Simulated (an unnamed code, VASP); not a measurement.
## Si5Ge: VASP beside the unnamed code

INCAR

```
SYSTEM = Si5Ge
PREC     = Accurate       ! precision mode
ENCUT    = 600            ! plane-wave cutoff, eV
EDIFF    = 1E-6           ! SCF threshold, eV
ISMEAR   = 0              ! smearing method
SIGMA    = 0.1            ! smearing width, eV
LREAL    = .FALSE.        ! projectors in reciprocal space
LASPH    = .TRUE.         ! aspherical terms in the spheres
NELM     = 100            ! most SCF steps
ALGO     = Normal         ! electronic algorithm
ISIF     = 3              ! what is computed and relaxed
LWAVE    = .FALSE.        ! write WAVECAR
LCHARG   = .FALSE.        ! write CHGCAR
GGA      = PE             ! functional
IBRION   = 2              ! ionic algorithm
NSW      = 100            ! ionic steps
EDIFFG   = -0.01          ! ionic threshold
```

The input KPOINTS:

```
Automatic mesh
0
G
  18 18 4
  0 0 0
```

Contents of POSCAR:

```
Si5Ge
1.0
    2.8592084173      0.0000000000      0.0000000000
   -1.4296042086      2.4761471241      0.0000000000
    0.0000000000      0.0000000000     13.5244638180
Si Ge
5 1
Direct
    0.6666666667      0.3333333333      0.6520568451
    0.3333333333      0.6666666667      0.7980151936
    0.6666666667      0.3333333333      0.2019848064
    0.3333333333      0.6666666667      0.3479431549
    0.0000000000      0.0000000000      0.5000000000
    0.0000000000      0.0000000000      0.0000000000
```

Input for the unnamed code:

```yaml
crystal:
  lattice:
    - [2.8592084173, 0.0, 0.0]
    - [-1.4296042086, 2.4761471241, 0.0]
    - [0.0, 0.0, 13.524463818]
  atoms:
    - { symbol: Si, position: [0.6666666667, 0.3333333333, 0.6520568451] }
    - { symbol: Si, position: [0.3333333333, 0.6666666667, 0.7980151936] }
    - { symbol: Si, position: [0.6666666667, 0.3333333333, 0.2019848064] }
    - { symbol: Si, position: [0.3333333333, 0.6666666667, 0.3479431549] }
    - { symbol: Si, position: [0.0, 0.0, 0.5] }
    - { symbol: Ge, position: [0.0, 0.0, 0.0] }
basis:
  ecutwfc: 420
kpoints:
  mp_grid: { grid: [18, 18, 4] }
hamiltonian:
  xc: pbe
scf:
  occupations: { method: gaussian, width: 0.1 }
output:
  forces: true
  stress: true
  eigenvalues: true
relax:
  adjacent_minimum: "off"
  f_tol: 0.01
  max_steps: 80
  cell: { stress_tol: 0.05 }
```

Alike in both runs: task relaxation of cell and atoms; functional PBE; k mesh 18 × 18 × 4; occupations gaussian, width 0.1 eV; no spin polarisation.

|  | VASP | unnamed code |
| --- | --- | --- |
| version | VASP 6.6.1 | unnamed code |
| potentials or method | VASP PAW PBE potentials, release 64 (Si, Ge_d) | scalar-relativistic, plane waves, PAW |
| plane-wave cutoff (eV) | 600 | 420 |
| valence electrons in the cell | 34 | 34 |

|  | VASP | unnamed code | unnamed code less VASP |
| --- | --- | --- | --- |
| gap on the k mesh at the Fermi level, each at its own relaxed structure (eV) | none | none | - |
| relaxed volume (Å³/atom) | 15.60 | 15.57 | -0.027 |
| relaxed length of the cell vector where the two differ most in proportion (Å) | 2.865 | 2.862 | -0.0035 |

A gap of «none» marks a metal or a gap that the smearing closes.

Noted on VASP's run: too few bands were computed for a metal, which may touch its energy and stress.

Run times:

|  | VASP | unnamed code |
| --- | --- | --- |
| wall time | not given | 249 s |
| run on | 1 core | 1 thread |
| processor | AMD EPYC 7R13 | AMD EPYC (Zen 3) |
| launch command | `mpirun -np 1 vasp_std > vasp.out` | `dft run input.yaml --threads 1 --pin off --max-ram 2560MiB --backend cpu --events-out ev --progress --plain --runs-dir out` |

Each run was timed once on a shared host, so it is rough. The unnamed code's time covers its whole relaxation, of 9 steps. The unnamed code was a development build.

A second look at the settings:

There is a warning in the output of the VASP run above:

```
Your highest band is occupied at some k-points! Unless you are
performing a calculation for an insulator or semiconductor, without
unoccupied bands, you have included TOO FEW BANDS!! Please increase
the parameter NBANDS in file INCAR to ensure that the highest band
is unoccupied at all k-points. It is always recommended to include
a few unoccupied bands to accelerate the convergence of
molecular-dynamics runs (even for insulators or semiconductors),
since the presence of unoccupied bands improves wavefunction
prediction and helps to suppress 'band-crossings'.
```

With 21 bands the highest one wasn't always empty. A run without an empty band can't tell whether further states should be occupied, and if they should, its results are off.

So the calculation was run again with this line in the INCAR, and nothing else changed:

```
NBANDS = 30
```

The warning no longer appears.

|  | first run | second run |
| --- | --- | --- |
| relaxed volume per atom (Å³) | 15.60 | 15.57 |
| relaxed length of the first cell vector (Å) | 2.865 | 2.862 |

Here the values hardly move, which could only be known by checking.

Both runs used VASP 6.6.1, the later one in a build with local bug fixes.
